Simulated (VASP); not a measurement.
# GW on NiO, part 7 of 9

Wanted: how far GW moves the Kohn-Sham levels of NiO. The cell is of the rock-salt type, one of the forms listed for this formula. The start is a cell from a database of measured crystal structures.

VASP 6.6.1, plane waves and PAW; the level of theory is named at each step.

Still holding for the runs below: The cell holds one magnetic atom, so no antiferromagnetic order fits into it.

So far, quasiparticle gap on the mesh (eV): step 4 (evGW0, evGW0 on LDA+U) 2.66; step 5 (evGW, evGW on LDA+U) 3.24.

**6. QPGW0**

This step: QPGW0 on LDA+U, spin-polarised from a ferromagnetic start (one magnetic atom a cell); plane waves and PAW (Ni_GW, O_GW) (VASP 6.6.1).

Here the orbitals are updated too, by diagonalising a Hermitian self-energy in the bands up to NBANDSGW. The Hubbard tags are dropped, since the self-energy takes the place of U.

Contents of INCAR:

```
SYSTEM = NiO
PREC = Accurate
ENCUT = 440
ISMEAR = 0
SIGMA = 0.01
LREAL = .FALSE.
GGA = CA
NBANDS = 100
ISPIN = 2
MAGMOM = 1 0
LASPH = .TRUE.
LMAXMIX = 4
ALGO = QPGW0
NELMGW = 4
ENCUTGW = 180
NOMEGA = 48
PRECFOCK = Fast
NBANDSGW = 28
LWAVE = .FALSE.
LCHARG = .FALSE.
```

Contents of POSCAR:

```
NiO
1.0
    0.0000000000      2.0859016414      2.0859016414
    2.0859016414      0.0000000000      2.0859016414
    2.0859016414      2.0859016414      0.0000000000
Ni O
1 1
Direct
    0.0000000000      0.0000000000      0.0000000000
    0.5000000000      0.5000000000      0.5000000000
```

Contents of KPOINTS:

```
Automatic mesh
0
Gamma
8 8 8
0 0 0
```

PAW data sets: Ni_GW and O_GW (LDA family, release 64).

On the command line:

```console
$ mpirun -np 4 vasp_std
```

Log:

```text
[banner, memory and clock lines left out]
running    4 mpi-ranks, on    1 nodes
 distrk:  each k-point on    4 cores,    1 groups
 distr:  one band on    1 cores,    4 groups

 POSCAR found type information on POSCAR NiO
 POSCAR found :  2 types and       2 ions
 [... a notice as in an earlier step ...]

 LDA part: xc-table for (Slater(with rela. corr.)+CA(PZ))
 , standard interpolation
 found WAVECAR, reading the header
 POSCAR, INCAR and KPOINTS ok, starting setup
 FFT: planning ... GRIDC
 FFT: planning ... GRID_SOFT
 FFT: planning ... GRID
 reading WAVECAR
 the WAVECAR file was read successfully
 initial charge from wavefunction
 available memory per node:     71.10 GB, setting MAXMEM to     72806

 The Fermi energy was updated, please check that it is located mid-gap
 values below the HOMO (VB) or above the LUMO (CB) will cause erroneous energies
 E-fermi :   4.2366

 calculate exact exchange contribution
 the WAVEDER file was read successfully
energies w=
    0.000    0.000    0.794    0.000    1.584    0.000    2.368    0.000
    3.144    0.000    3.908    0.000    4.659    0.000    5.398    0.000
    6.122    0.000    6.833    0.000    7.532    0.000    8.219    0.000
    8.896    0.000    9.565    0.000   10.228    0.000   10.888    0.000
   11.546    0.000   12.206    0.000   12.870    0.000   13.541    0.000
   14.223    0.000   14.919    0.000   15.634    0.000   16.372    0.000
   17.139    0.000   17.939    0.000   18.780    0.000   19.670    0.000
   20.618    0.000   21.637    0.000   22.737    0.000   23.938    0.000
   25.259    0.000   26.726    0.000   28.373    0.000   30.242    0.000
   32.390    0.000   34.893    0.000   37.857    0.000   41.429    0.000
   45.828    0.000   51.385    0.000   58.628    0.000   68.459    0.000
   82.548    0.000  104.374    0.000  142.590    0.000  226.329    0.000
 responsefunction array rank=     116
 LDA part: xc-table for (Slater(with rela. corr.)+CA(PZ))
 , standard interpolation

 min. memory requirement per mpi rank   1445.9 MB, per node   5783.6 MB

 allocating  12 responsefunctions rank=   116
 shmem allocating  48 responsefunctions rank=   116
 response function shared by NCSHMEM nodes    1
 Doing           12  frequencies on each core in blocks of           48
NQ=   1    0.0000    0.0000    0.0000,
|.........|.........|.........|.........|.........|.........|.........|.........|.........|.........|.........|.........
 performed       1830000 updates of chi_q(r,r)
 total number of BLAS operations        186.95 Gflops
NQ=   2    0.1250    0.0000    0.0000,
|.........|.........|.........|.........|.........|.........|.........|.........|.........|.........|.........|.........
 performed       5664000 updates of chi_q(r,r)
 total number of BLAS operations        538.19 Gflops
NQ=   3    0.2500    0.0000    0.0000,
|.........|.........|.........|.........|.........|.........|.........|.........|.........|.........|.........|.........
 performed       9498000 updates of chi_q(r,r)
 total number of BLAS operations        832.83 Gflops
NQ=   4    0.3750    0.0000    0.0000,
|.........|.........|.........|.........|.........|.........|.........|.........|.........|.........|.........|.........
 performed      13332000 updates of chi_q(r,r)
 total number of BLAS operations       1133.52 Gflops
NQ=   5    0.5000    0.0000    0.0000,
|.........|.........|.........|.........|.........|.........|.........|.........|.........|.........|.........|.........
 performed      16046000 updates of chi_q(r,r)
 total number of BLAS operations       1386.85 Gflops
NQ=   6    0.1250    0.1250    0.0000,
|.........|.........|.........|.........|.........|.........|.........|.........|.........|.........|.........|.........
 performed      19376000 updates of chi_q(r,r)
 total number of BLAS operations       1680.63 Gflops
NQ=   7    0.2500    0.1250    0.0000,
|.........|.........|.........|.........|.........|.........|.........|.........|.........|.........|.........|.........
 performed      25495000 updates of chi_q(r,r)
 total number of BLAS operations       2160.46 Gflops
NQ=   8    0.3750    0.1250    0.0000,
|.........|.........|.........|.........|.........|.........|.........|.........|.........|.........|.........|.........
 performed      31614000 updates of chi_q(r,r)
 total number of BLAS operations       2650.04 Gflops
NQ=   9    0.5000    0.1250    0.0000,
|.........|.........|.........|.........|.........|.........|.........|.........|.........|.........|.........|.........
 performed      37733000 updates of chi_q(r,r)
 total number of BLAS operations       3129.87 Gflops
NQ=  10   -0.3750    0.1250    0.0000,
|.........|.........|.........|.........|.........|.........|.........|.........|.........|.........|.........|.........
 performed      43852000 updates of chi_q(r,r)
 total number of BLAS operations       3629.28 Gflops
NQ=  11   -0.2500    0.1250    0.0000,
|.........|.........|.........|.........|.........|.........|.........|.........|.........|.........|.........|.........
 performed      49971000 updates of chi_q(r,r)
 total number of BLAS operations       4118.86 Gflops
NQ=  12   -0.1250    0.1250    0.0000,
|.........|.........|.........|.........|.........|.........|.........|.........|.........|.........|.........|.........
 performed      54589000 updates of chi_q(r,r)
 total number of BLAS operations       4452.34 Gflops
NQ=  13    0.2500    0.2500    0.0000,
|.........|.........|.........|.........|.........|.........|.........|.........|.........|.........|.........|.........
 performed      57919000 updates of chi_q(r,r)
 total number of BLAS operations       4724.17 Gflops
NQ=  14    0.3750    0.2500    0.0000,
|.........|.........|.........|.........|.........|.........|.........|.........|.........|.........|.........|.........
 performed      64038000 updates of chi_q(r,r)
 total number of BLAS operations       5194.36 Gflops
NQ=  15    0.5000    0.2500    0.0000,
|.........|.........|.........|.........|.........|.........|.........|.........|.........|.........|.........|.........
 performed      70157000 updates of chi_q(r,r)
 total number of BLAS operations       5683.93 Gflops
NQ=  16   -0.3750    0.2500    0.0000,
|.........|.........|.........|.........|.........|.........|.........|.........|.........|.........|.........|.........
 performed      76276000 updates of chi_q(r,r)
 total number of BLAS operations       6173.50 Gflops
NQ=  17   -0.2500    0.2500    0.0000,
|.........|.........|.........|.........|.........|.........|.........|.........|.........|.........|.........|.........
 performed      80894000 updates of chi_q(r,r)
 total number of BLAS operations       6521.18 Gflops
[...]
performed      31614000 updates of chi_q(r,r)
 total number of BLAS operations       2650.04 Gflops
NQ=   9    0.5000    0.1250    0.0000,
|.........|.........|.........|.........|.........|.........|.........|.........|.........|.........|.........|.........
 performed      37733000 updates of chi_q(r,r)
 total number of BLAS operations       3129.87 Gflops
NQ=  10   -0.3750    0.1250    0.0000,
|.........|.........|.........|.........|.........|.........|.........|.........|.........|.........|.........|.........
 performed      43852000 updates of chi_q(r,r)
 total number of BLAS operations       3629.28 Gflops
NQ=  11   -0.2500    0.1250    0.0000,
|.........|.........|.........|.........|.........|.........|.........|.........|.........|.........|.........|.........
 performed      49971000 updates of chi_q(r,r)
 total number of BLAS operations       4118.86 Gflops
NQ=  12   -0.1250    0.1250    0.0000,
|.........|.........|.........|.........|.........|.........|.........|.........|.........|.........|.........|.........
 performed      54589000 updates of chi_q(r,r)
 total number of BLAS operations       4452.34 Gflops
NQ=  13    0.2500    0.2500    0.0000,
|.........|.........|.........|.........|.........|.........|.........|.........|.........|.........|.........|.........
 performed      57919000 updates of chi_q(r,r)
 total number of BLAS operations       4724.17 Gflops
NQ=  14    0.3750    0.2500    0.0000,
|.........|.........|.........|.........|.........|.........|.........|.........|.........|.........|.........|.........
 performed      64038000 updates of chi_q(r,r)
 total number of BLAS operations       5194.36 Gflops
NQ=  15    0.5000    0.2500    0.0000,
|.........|.........|.........|.........|.........|.........|.........|.........|.........|.........|.........|.........
 performed      70157000 updates of chi_q(r,r)
 total number of BLAS operations       5683.93 Gflops
NQ=  16   -0.3750    0.2500    0.0000,
|.........|.........|.........|.........|.........|.........|.........|.........|.........|.........|.........|.........
 performed      76276000 updates of chi_q(r,r)
 total number of BLAS operations       6173.50 Gflops
NQ=  17   -0.2500    0.2500    0.0000,
|.........|.........|.........|.........|.........|.........|.........|.........|.........|.........|.........|.........
 performed      80894000 updates of chi_q(r,r)
 total number of BLAS operations       6521.18 Gflops
NQ=  18    0.3750    0.3750    0.0000,
|.........|.........|.........|.........|.........|.........|.........|.........|.........|.........|.........|.........
 performed      84224000 updates of chi_q(r,r)
 total number of BLAS operations       6787.65 Gflops
NQ=  19    0.5000    0.3750    0.0000,
|.........|.........|.........|.........|.........|.........|.........|.........|.........|.........|.........|.........
 performed      90343000 updates of chi_q(r,r)
 total number of BLAS operations       7287.06 Gflops
NQ=  20   -0.3750    0.3750    0.0000,
|.........|.........|.........|.........|.........|.........|.........|.........|.........|.........|.........|.........
 performed      94961000 updates of chi_q(r,r)
 total number of BLAS operations       7664.00 Gflops
NQ=  21    0.5000    0.5000    0.0000,
|.........|.........|.........|.........|.........|.........|.........|.........|.........|.........|.........|.........
 performed      97418000 updates of chi_q(r,r)
 total number of BLAS operations       7830.39 Gflops
NQ=  22    0.3750    0.2500    0.1250,
|.........|.........|.........|.........|.........|.........|.........|.........|.........|.........|.........|.........
 performed     103604000 updates of chi_q(r,r)
 total number of BLAS operations       8305.74 Gflops
NQ=  23    0.5000    0.2500    0.1250,
|.........|.........|.........|.........|.........|.........|.........|.........|.........|.........|.........|.........
 performed     110843000 updates of chi_q(r,r)
 total number of BLAS operations       8873.39 Gflops
NQ=  24   -0.3750    0.2500    0.1250,
|.........|.........|.........|.........|.........|.........|.........|.........|.........|.........|.........|.........
 performed     116380000 updates of chi_q(r,r)
 total number of BLAS operations       9281.64 Gflops
NQ=  25    0.5000    0.3750    0.1250,
|.........|.........|.........|.........|.........|.........|.........|.........|.........|.........|.........|.........
 performed     122566000 updates of chi_q(r,r)
 total number of BLAS operations       9796.59 Gflops
NQ=  26   -0.3750    0.3750    0.1250,
|.........|.........|.........|.........|.........|.........|.........|.........|.........|.........|.........|.........
 performed     129805000 updates of chi_q(r,r)
 total number of BLAS operations      10387.40 Gflops
NQ=  27   -0.2500    0.3750    0.1250,
|.........|.........|.........|.........|.........|.........|.........|.........|.........|.........|.........|.........
 performed     135275000 updates of chi_q(r,r)
 total number of BLAS operations      10825.01 Gflops
NQ=  28   -0.3750    0.5000    0.1250,
|.........|.........|.........|.........|.........|.........|.........|.........|.........|.........|.........|.........
 performed     139893000 updates of chi_q(r,r)
 total number of BLAS operations      11224.67 Gflops
NQ=  29   -0.2500    0.5000    0.2500,
|.........|.........|.........|.........|.........|.........|.........|.........|.........|.........|.........|.........
 performed     143235000 updates of chi_q(r,r)
 total number of BLAS operations      11492.04 Gflops
 resolving degeneracies of screened two electron integrals

 QP shifts <psi_nk| G(iteration)W_0 |psi_nk>: iteration 4
 NQ=           1  operations          48
 NQ=           2  operations           6
 NQ=           3  operations           6
 NQ=           4  operations           6
 NQ=           5  operations          12
 NQ=           6  operations           8
 NQ=           7  operations           2
 NQ=           8  operations           2
 NQ=           9  operations           2
 NQ=          10  operations           2
 NQ=          11  operations           2
 NQ=          12  operations           4
 NQ=          13  operations           8
 NQ=          14  operations           2
 NQ=          15  operations           2
 NQ=          16  operations           2
 NQ=          17  operations           4
 NQ=          18  operations           8
 NQ=          19  operations           2
 NQ=          20  operations           4
 NQ=          21  operations          16
 NQ=          22  operations           2
 NQ=          23  operations           1
 NQ=          24  operations           2
 NQ=          25  operations           2
 NQ=          26  operations           1
 NQ=          27  operations           2
 NQ=          28  operations           4
 NQ=          29  operations           8
 NQ=           1  operations          48
 NQ=           2  operations           6
 NQ=           3  operations           6
 NQ=           4  operations           6
 NQ=           5  operations          12
 NQ=           6  operations           8
 NQ=           7  operations           2
 NQ=           8  operations           2
 NQ=           9  operations           2
 NQ=          10  operations           2
 NQ=          11  operations           2
 NQ=          12  operations           4
 NQ=          13  operations           8
 NQ=          14  operations           2
 NQ=          15  operations           2
 NQ=          16  operations           2
 NQ=          17  operations           4
 NQ=          18  operations           8
 NQ=          19  operations           2
 NQ=          20  operations           4
 NQ=          21  operations          16
 NQ=          22  operations           2
 NQ=          23  operations           1
 NQ=          24  operations           2
 NQ=          25  operations           2
 NQ=          26  operations           1
 NQ=          27  operations           2
 NQ=          28  operations           4
 NQ=          29  operations           8
 entering main loop
```

Elapsed: 84 min, on 4 MPI ranks of Intel Xeon 6975P-C (Granite Rapids), shared host; peak memory 4.7 GiB.

**A fault in the set-up: too few frequencies**

The main run discussed here is shown in another part, not in this one.

One setting of the run of evGW0 on LDA+U for NiO with 100 bands and a gap of 2.655 eV needs a second look, although the log doesn't warn of it: the frequency grid. With NOMEGA = 48 and the range left to VASP, the grid reaches 226 eV, and near 10 eV its points lie 0.66 eV apart. Unless CSHIFT is set, fewer frequencies also mean a wider broadening of the response, and a wide broadening shifts the quasiparticle levels.

The rerun takes more frequencies, sets the end of the grid's dense part (OMEGAMAX), and fixes CSHIFT so that grid and broadening can be tested one at a time. After a fresh ground state and empty bands, the GW step runs with these changes:

```diff
-NOMEGA = 48
+NOMEGA = 384
+MAXMEM = 1400
+OMEGAMAX = 30
+CSHIFT = 0.2
```

MAXMEM only caps each rank's memory. All runs of the test:

| run | NOMEGA | OMEGAMAX (eV) | CSHIFT (eV) | spacing near 10 eV (eV) | gap (eV) | wall time |
| --- | --- | --- | --- | --- | --- | --- |
| first run | 48 | default | default | 0.66 | 2.655 | 25 min |
| the same again | 48 | default | default | 0.66 | 2.655 | 33 min |
| test | 192 | 30 | 0.4 | 0.30 | 2.642 | 40 min |
| test | 192 | 30 | 0.2 | 0.30 | 2.589 | 49 min |
| rerun | 384 | 30 | 0.2 | 0.15 | 2.593 | 41 min |
| test | 384 | 30 | 0.1 | 0.15 | 2.574 | 34 min |

Doubling the grid from 192 to 384 points moves the gap by 4 meV. Halving the broadening from 0.4 to 0.2 eV moves it by 53 meV, and halving it again by 19 meV. The first run was on 4 MPI ranks of Intel Xeon 6975P-C (Granite Rapids), shared host. The new runs used another build of VASP 6.6.1, on 10 MPI ranks of AMD EPYC (Zen 4) in a virtual machine, shared host.

Each of these GW runs was repeated in this way:

| run | first gap (eV) | rerun (eV) | change (eV) | NOMEGA | last doubling (eV) | wall time, on various hosts |
| --- | --- | --- | --- | --- | --- | --- |
| evGW0 on LDA+U | 2.655 | 2.593 | -0.062 | 48 → 384 | +0.004 | 25 min (4 ranks) → 41 min (10 ranks) |
| evGW on LDA+U | 3.243 | 3.202 | -0.041 | 48 → 384 | +0.003 | 24 min (4 ranks) → 39 min (10 ranks) |

The gaps move by -0.062 to -0.041 eV. Anything else that rests on VASP's first quasiparticle levels still carries the first grid's error. The reruns keep the bands, response cutoff and k mesh of the first, so they say nothing about convergence in those.

- EvGW0 on LDA+U. The last of its 4 passes still moves the gap by 0.03 eV, so it hasn't reached self-consistency.
- EvGW on LDA+U. The last of its 4 passes still moves the gap by 0.14 eV, so it hasn't reached self-consistency.

[end of part 7 of 9]

[Lines on the potential files, build, host, timing and source positions are cut from VASP's logs without a mark.]

[Logs are printed without paths, hosts, clocks, repeated set-up lines and the standing remarks that a program may print on its own settings, such as how far it seeks lower states.]

[Hosts, paths, dates, database ids (printed as entryN), source tags and the programs' standing remarks are cut or masked in the printed files.]

[Pressures printed for these runs are not shown converged in the cutoff: they can be off by several GPa and have the wrong sign.]

[In band tables of VASP the shares of atoms and orbitals are scaled to a sum of 1 inside the atoms' spheres.]
